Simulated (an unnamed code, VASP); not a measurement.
## AlGa2: VASP beside the unnamed code

```
Al Ga
1.0
     3.01443    0.00000    0.00000
    -1.50722    2.61057    0.00000
     0.00000    0.00000   13.83157
Al Ga
2 4
Cartesian
  0.0000 0.0000 0.0000
  0.0000 0.0000 6.9158
  0.0000 1.7404 11.6598
  0.0000 1.7404 9.0875
  1.5072 0.8702 2.1717
  1.5072 0.8702 4.7441
```

Change from the starting cell: species swapped into the VS2 type (P6_3/mmc, No. 194).

Alike in both runs: task relaxation of cell and atoms; functional PBE; k mesh 6 × 6 × 2; occupations gaussian, width 0.1 eV; no spin polarisation.

|  | VASP | unnamed code |
| --- | --- | --- |
| version | VASP 6.6.1 | unnamed code |
| potentials or method | VASP PAW PBE potentials, release 64 (Al, Ga_d) | scalar-relativistic, plane waves, PAW |
| plane-wave cutoff (eV) | 600 | 420 |
| valence electrons in the cell | 58 | 58 |

|  | VASP | unnamed code | unnamed code less VASP |
| --- | --- | --- | --- |
| gap on the k mesh at the Fermi level, each at its own relaxed structure (eV) | none | none | - |
| relaxed volume (Å³/atom) | 18.05 | 18.06 | +0.016 |
| relaxed length of the cell vector where the two differ most in proportion (Å) | 2.966 | 2.968 | +0.0013 |

A gap of «none» marks a metal or a gap that the smearing closes.

The k mesh is coarse, so the values compare programs but aren't converged. Noted on VASP's run: too few bands were computed for a metal, which may touch its energy and stress.

Time and hardware:

- unnamed code: 35 s of wall time on 1 thread of an AMD EPYC 7R43 (Zen 3), started by `dft run input.yaml --threads 1 --pin off --max-ram 2560MiB --backend cpu --events-out ev --progress --plain --runs-dir out`.

Each run was timed once on a shared host, so it is rough. The unnamed code's time covers its whole relaxation, of 6 steps. The unnamed code was a development build.

Checking the settings:

The output of the VASP run above holds a warning:

```
Your highest band is occupied at some k-points! Unless you are
performing a calculation for an insulator or semiconductor, without
unoccupied bands, you have included TOO FEW BANDS!! Please increase
the parameter NBANDS in file INCAR to ensure that the highest band
is unoccupied at all k-points. It is always recommended to include
a few unoccupied bands to accelerate the convergence of
molecular-dynamics runs (even for insulators or semiconductors),
since the presence of unoccupied bands improves wavefunction
prediction and helps to suppress 'band-crossings'.
```

With 34 bands the highest one wasn't always empty. A run without an empty band can't tell whether further states should be occupied, and if they should, its results are off.

So the calculation was run again with this line in the INCAR, and nothing else changed:

```
NBANDS = 48
```

The warning no longer appears.

|  | first run | second run |
| --- | --- | --- |
| relaxed volume per atom (Å³) | 18.05 | 18.05 |
| relaxed length of the first cell vector (Å) | 2.966 | 2.966 |

Here the values hardly move, which could only be known by checking.

Both runs used VASP 6.6.1, the later one in a build with local bug fixes.
